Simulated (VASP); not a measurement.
# TaI3 (Pm-3m) in VASP: relaxation of cell and atoms with PBE

Aim: the relaxation of cell and atoms of TaI3 with PBE.

All numbers are computed with VASP 6.6.1; they aren't measurements. Logs are shortened: lines on timing, memory, paths and dates and some standing lists are left out, and cuts for length are marked.

## 1. The cell of the first run

Symmetry: Pm-3m, No. 221, cubic system. The conventional cell has a = 5.670 Å, b = 5.670 Å, c = 5.670 Å, α = 90.00°, β = 90.00°, γ = 90.00°. Within 5.3 Å of Ta (site symmetry m-3m) lie 12 I at 4.01 Å. I (site symmetry 4/mmm) has 4 Ta at 4.01 Å and 8 I at 4.01 Å within 5.3 Å.

## 2. Relaxation of cell and atoms, PBE

The input, INCAR:

```
  PREC = Accurate
  ENCUT = 500
  EDIFF = 1E-7
  ISMEAR = 1
  SIGMA = 0.1
  LREAL = F
  LASPH = T
  NELM = 120
  ALGO = Normal
  ISIF = 3
  LWAVE = F
  LCHARG = F
  GGA = PE
  IBRION = 2
  NSW = 80
  EDIFFG = -0.03
  GGA_COMPAT = F
  NELMIN = 4
```

The input, KPOINTS:

```
regular mesh
0
Gamma
  4 4 4
```

The input, POSCAR:

```
TaI3
1.0
    5.6700000000      0.0000000000      0.0000000000
    0.0000000000      5.6700000000      0.0000000000
    0.0000000000      0.0000000000      5.6700000000
Ta I
1 3
Direct
    0.0000000000      0.0000000000      0.0000000000
    0.0000000000      0.5000000000      0.5000000000
    0.5000000000      0.0000000000      0.5000000000
    0.5000000000      0.5000000000      0.0000000000
```

Potentials or basis: VASP PAW PBE potentials, release 64 (Ta_pv, I).

Started as:

```
> cat potpaw_PBE.64/Ta_pv/POTCAR potpaw_PBE.64/I/POTCAR > POTCAR
> mpirun -np 1 vasp_std > vasp.out
```

OUTCAR:

```text
PREC = Accurate
   ENCUT = 500
   EDIFF = 1E-7
   ISMEAR = 1
   LREAL = F
   LASPH = T
   NELM = 120
   ISIF = 3
   GGA = PE
   IBRION = 2
   NSW = 80
   EDIFFG = -0.03
   NELMIN = 4

 ion  position               nearest neighbor table
   1  0.000  0.000  0.000-
   2  0.000  0.500  0.500-
   3  0.500  0.000  0.500-
   4  0.500  0.500  0.000-

  LATTYP: Found a simple cubic cell.
 ALAT       =     5.6700000000

  Lattice vectors:

 A1 = (   5.6700000000,   0.0000000000,   0.0000000000)
 A2 = (   0.0000000000,   5.6700000000,   0.0000000000)
 A3 = (   0.0000000000,   0.0000000000,   5.6700000000)

Analysis of symmetry for initial positions (statically):
=====================================================================
 Subroutine PRICEL returns:
 Original cell was already a primitive cell.

 Routine SETGRP: Setting up the symmetry group for a
 simple cubic supercell.

 Subroutine GETGRP returns: Found 48 space group operations
 (whereof 48 operations were pure point group operations)
 out of a pool of 48 trial point group operations.

The static configuration has the point symmetry O_h .

Analysis of symmetry for dynamics (positions and initial velocities):
=====================================================================
 Subroutine PRICEL returns:
 Original cell was already a primitive cell.

 Routine SETGRP: Setting up the symmetry group for a
 simple cubic supercell.

 Subroutine GETGRP returns: Found 48 space group operations
 (whereof 48 operations were pure point group operations)
 out of a pool of 48 trial point group operations.

The dynamic configuration has the point symmetry O_h .

 Subroutine INISYM returns: Found 48 space group operations
 (whereof 48 operations are pure point group operations),
 and found     1 'primitive' translations

----------------------------------------------------------------------------------------

                                     Primitive cell

  volume of cell :     182.2843

  direct lattice vectors                    reciprocal lattice vectors
     5.670000000  0.000000000  0.000000000     0.176366843  0.000000000  0.000000000
     0.000000000  5.670000000  0.000000000     0.000000000  0.176366843  0.000000000
     0.000000000  0.000000000  5.670000000     0.000000000  0.000000000  0.176366843

  length of vectors
     5.670000000  5.670000000  5.670000000     0.176366843  0.176366843  0.176366843

  position of ions in fractional coordinates (direct lattice)
     0.000000000  0.000000000  0.000000000
     0.000000000  0.500000000  0.500000000
     0.500000000  0.000000000  0.500000000
     0.500000000  0.500000000  0.000000000

  ion indices of the primitive-cell ions
   primitive index   ion index
                 1           1
                 2           2
                 3           3
                 4           4

----------------------------------------------------------------------------------------

 KPOINTS: regular mesh

Automatic generation of k-mesh.
 Grid dimensions read from file:
 generate k-points for:    4    4    4

 Generating k-lattice:

  Cartesian coordinates                     Fractional coordinates (reciprocal lattice)
     0.044091711  0.000000000  0.000000000     0.250000000  0.000000000  0.000000000
     0.000000000  0.044091711  0.000000000     0.000000000  0.250000000  0.000000000
     0.000000000  0.000000000  0.044091711     0.000000000  0.000000000  0.250000000

  Length of vectors
     0.044091711  0.044091711  0.044091711

  Shift w.r.t. Gamma in fractional coordinates (k-lattice)
     0.000000000  0.000000000  0.000000000

 Subroutine IBZKPT returns following result:
 ===========================================

 Found     10 irreducible k-points:

 Following reciprocal coordinates:
            Coordinates               Weight
  0.000000  0.000000  0.000000      1.000000
  0.250000  0.000000  0.000000      6.000000
  0.500000  0.000000  0.000000      3.000000
  0.250000  0.250000  0.000000     12.000000
  0.500000  0.250000  0.000000     12.000000
  0.500000  0.500000  0.000000      3.000000
  0.250000  0.250000  0.250000      8.000000
  0.500000  0.250000  0.250000     12.000000
  0.500000  0.500000  0.250000      6.000000
  0.500000  0.500000  0.500000      1.000000
   k-points           NKPTS =     10   k-points in BZ     NKDIM =     10   number of bands    NBANDS=     20
   number of dos      NEDOS =    301   number of ions     NIONS =      4
   total plane-waves  NPLWV =  74088
   dimension x,y,z NGX =    42 NGY =   42 NGZ =   42
   dimension x,y,z NGXF=    84 NGYF=   84 NGZF=   84
   ions per type =               1   3
   NGX,Y,Z   is equivalent  to a cutoff of  12.31, 12.31, 12.31 a.u.
   NGXF,Y,Z  is equivalent  to a cutoff of  24.63, 24.63, 24.63 a.u.
 SYSTEM =  unknown system
   PREC   = accura    normal or accurate (medium, high low for compatibility)
   ISTART =      0    job   : 0-new  1-cont  2-samecut
   ICHARG =      2    charge: 1-file 2-atom 10-const
   ISPIN  =      1    spin polarized calculation?
   LNONCOLLINEAR =      F non collinear calculations
   LSORBIT =      F    spin-orbit coupling
   LASPH  =      T    aspherical Exc in radial PAW
   ENCUT  =  500.0 eV  36.75 Ry    6.06 a.u.  10.34 10.34 10.34*2*pi/ulx,y,z
   NELM   =    120;   NELMIN=  4; NELMDL= -5     # of ELM steps
   EDIFF  = 0.1E-06   stopping-criterion for ELM
   LREAL  =      F    real-space projection
   EDIFFG = -.3E-01   stopping-criterion for IOM
   NSW    =     80    number of steps for IOM
   IBRION =      2    ionic relax: 0-MD 1-quasi-New 2-CG
   NFREE  =      1    steps in history (QN), initial steepest desc. (CG)
   ISIF   =      3    stress and relaxation
   ISYM   =      2    0-nonsym 1-usesym 2-fastsym
   POTIM  = 0.5000    time-step for ionic-motion
   TEBEG  =    0.0;   TEEND  =   0.0 temperature during run
   PSTRESS=    0.0 pullay stress
   NELECT =      32.0000    total number of electrons
   NUPDOWN=      -1.0000    fix difference up-down
   EMIN   =  10.00;   EMAX   =-10.00  energy-range for DOS
   EFERMI =   0.00;   METHOD = LEGACY
   ISMEAR =     1;   SIGMA  =   0.10  broadening in eV -4-tet -1-fermi 0-gaus
   EFERMI_NEDOS =   21; number of points for ismear=-14 and -15
   IALGO  =     38    algorithm
   IMIX   =      4    mixing-type and parameters
     AMIX     =   0.40;   BMIX     =  1.00
     AMIX_MAG =   1.60;   BMIX_MAG =  1.00
  volume/ion in A,a.u.               =      45.57       307.53
  Fermi-wavevector in a.u.,A,eV,Ry     =   0.916660  1.732237 11.432515  0.840266
  Thomas-Fermi vector in A             =   2.041541
   LORBIT       =      0    0 simple, 1 ext, 2 COOP (PROOUT), +10 PAW based schemes
   GGA     = PE    functional components
   LHFCALC =     F    Hartree Fock is set to
   AEXX    =    0.0000 exact exchange contribution
   IVDW    =     0    specifies the selected vdW correction
   LEPSILON=     F    determine dielectric tensor
   LRPA    =     F    only Hartree local field effects (RPA)
 conjugate gradient relaxation of ions
 non-spin polarized calculation
 Methfessel and Paxton  Order N= 1 SIGMA  =   0.10
  energy-cutoff  :      500.00
  volume of cell :      182.28
 maximum number of plane-waves:      4680
 NGX is ok and might be reduce to    42

--------------------------------------- Ionic step        1  -------------------------------------------

 number of electron      32.0000006 magnetization

 Free energy of the ion-electron system (eV)
  ---------------------------------------------------
  ext. energy  EPLUGINS =         0.00000000
  ---------------------------------------------------
  free energy    TOTEN  =        -9.22571673 eV

  energy without entropy =       -9.22325826  energy(sigma->0) =       -9.22489724

------------------------ aborting loop because EDIFF is reached ----------------------------------------

  FORCE on cell =-STRESS in cart. coord.  units (eV):
  Direction    XX          YY          ZZ          XY          YZ          ZX
  --------------------------------------------------------------------------------------
  -------------------------------------------------------------------------------------
  Total       -7.3063087     -7.3063087     -7.3063087     -0.0000000      0.0000000     -0.0000000
  in kB      -64.2183911    -64.2183911    -64.2183911     -0.0000000      0.0000000     -0.0000000
  external PRESSURE =     -64.2183911 kB  Pullay stress =       0.0000000 kB

 VOLUME and BASIS-vectors are now :
 -----------------------------------------------------------------------------
  energy-cutoff  :      500.00
  volume of cell :      182.28
      direct lattice vectors                 reciprocal lattice vectors
     5.670000000  0.000000000  0.000000000     0.176366843  0.000000000  0.000000000
     0.000000000  5.670000000  0.000000000     0.000000000  0.176366843  0.000000000
     0.000000000  0.000000000  5.670000000     0.000000000  0.000000000  0.176366843
[... 589 lines left out ...]
 POSITION                                       TOTAL-FORCE (eV/Angst)
 -----------------------------------------------------------------------------------
      0.00000      0.00000      0.00000        -0.000000      0.000000     -0.000000
      0.00000      2.42580      2.42580         0.000000      0.000000      0.000000
      2.42580     -0.00000      2.42580        -0.000000      0.000000     -0.000000
      2.42580      2.42580     -0.00000        -0.000000      0.000000     -0.000000
 -----------------------------------------------------------------------------------
    total drift:                               -0.000000     -0.000000      0.000000

  FREE ENERGIE OF THE ION-ELECTRON SYSTEM (eV)
  ---------------------------------------------------
  free  energy   TOTEN  =       -11.4057077249 eV

  energy  without entropy=      -11.4071867067  energy(sigma->0) =      -11.40620072

--------------------------------------- Ionic step        5  -------------------------------------------

 number of electron      32.0000002 magnetization

 Free energy of the ion-electron system (eV)
  ---------------------------------------------------
  ext. energy  EPLUGINS =         0.00000000
  ---------------------------------------------------
  free energy    TOTEN  =       -11.40684566 eV

  energy without entropy =      -11.40816192  energy(sigma->0) =      -11.40728441

 E-fermi :   6.5780     XC(G=0): -10.0872

 val. band max:        6.5518436110   @ k =   0.5000   0.5000   0.5000
 cond. band min:       6.6512663092   @ k =   0.5000   0.0000   0.0000
 fundamental gap:      0.0994226982
 Fermi energy:         6.5779803207

 k-point     1 :       0.0000    0.0000    0.0000
  band No.  band energies     occupation
      1     -29.4530      2.00000
      2     -29.4530      2.00000
      3     -29.4530      2.00000
      4      -8.0900      2.00000
      5      -5.5531      2.00000
      6      -5.5531      2.00000
[... 12 lines left out ...]
     19       6.3988      2.02949
     20       6.3988      2.02949
[... 227 lines left out ...]
 POSITION                                       TOTAL-FORCE (eV/Angst)
 -----------------------------------------------------------------------------------
      0.00000      0.00000      0.00000        -0.000000      0.000000      0.000000
      0.00000      2.43399      2.43399         0.000000      0.000000      0.000000
      2.43399     -0.00000      2.43399        -0.000000      0.000000      0.000000
      2.43399      2.43399     -0.00000        -0.000000      0.000000      0.000000
 -----------------------------------------------------------------------------------
    total drift:                               -0.000000     -0.000000      0.000000

  FREE ENERGIE OF THE ION-ELECTRON SYSTEM (eV)
  ---------------------------------------------------
  free  energy   TOTEN  =       -11.4068456594 eV

  energy  without entropy=      -11.4081619155  energy(sigma->0) =      -11.40728441

 reached required accuracy - stopping structural energy minimisation
```

Run time: 5.4 min. Hardware: 1 thread of Intel Xeon 8481C, shared host; peak memory 0.29 GiB.

Results:

| Property | Result |
| --- | --- |
| Free energy | -11.4068 eV |
| Relaxed volume | 28.84 Å³/atom |
| Relaxed cell | a = 4.868 Å, b = 4.868 Å, c = 4.868 Å, α = 90.00°, β = 90.00°, γ = 90.00° |
| Space group after relaxing (to 0.1 Å) | Pm-3m (No. 221) |
| Energy gained by relaxing | 545.3 meV/atom |
| Ionic steps | 5 |
| Pressure after relaxing | -0.1 GPa |

The path:
| step | energy change (eV) | largest force (eV/Å) | pressure (GPa) | volume (Å³) |
| --- | --- | --- | --- | --- |
| 1 | 0.0000 | 0.0000 | -6.42 | 182.28 |
| 2 | -1.7304 | 0.0000 | -5.23 | 138.22 |
| 3 | -2.1705 | 0.0000 | -1.09 | 118.24 |
| 4 | -2.1800 | 0.0000 | 0.39 | 114.20 |
| 5 | -2.1811 | 0.0000 | -0.06 | 115.36 |

Final structure:
```
Ta I
1.0
     4.86797    0.00000    0.00000
     0.00000    4.86797    0.00000
     0.00000    0.00000    4.86797
Ta I
1 3
Direct
  0.00000 0.00000 0.00000
  0.00000 0.50000 0.50000
  0.50000 0.00000 0.50000
  0.50000 0.50000 0.00000
```

Caveat: the volume moved by over 15 % at a fixed basis, so the end points are rough; the highest band isn't always empty, so the run may have too few bands; spin-orbit coupling is left out, which moves the levels of the heavy elements.

Follow-up:

The output of the VASP run above holds a warning:

```
Your highest band is occupied at some k-points! Unless you are
performing a calculation for an insulator or semiconductor, without
unoccupied bands, you have included TOO FEW BANDS!! Please increase
the parameter NBANDS in file INCAR to ensure that the highest band
is unoccupied at all k-points. It is always recommended to include
a few unoccupied bands to accelerate the convergence of
molecular-dynamics runs (even for insulators or semiconductors),
since the presence of unoccupied bands improves wavefunction
prediction and helps to suppress 'band-crossings'.
```

With 20 bands the highest one wasn't always empty. A run without an empty band can't tell whether further states should be occupied, and if they should, its results are off.

So the calculation was run again with this line in the INCAR, all else as before:

```
NBANDS = 28
```

The warning no longer appears.

|  | first run | second run |
| --- | --- | --- |
| energy per atom, σ → 0 (eV) | -2.8518 | -2.8547 |
| relaxed volume per atom (Å³) | 28.84 | 28.80 |
| relaxed length of the first cell vector (Å) | 4.868 | 4.866 |

With the change the energy per atom falls by 0.0029 eV. As far as this setting goes, the second run's values are the better ones. But the second run ends far from its input cell, whose plane waves it kept, so it should be relaxed again from there. The other settings and the input cell are as before, and weren't tested.

Both runs used VASP 6.6.1, the later one in a build with local bug fixes that don't change this comparison. The second took 224 s on one core of an Intel Xeon Platinum 8375C, on a shared host.
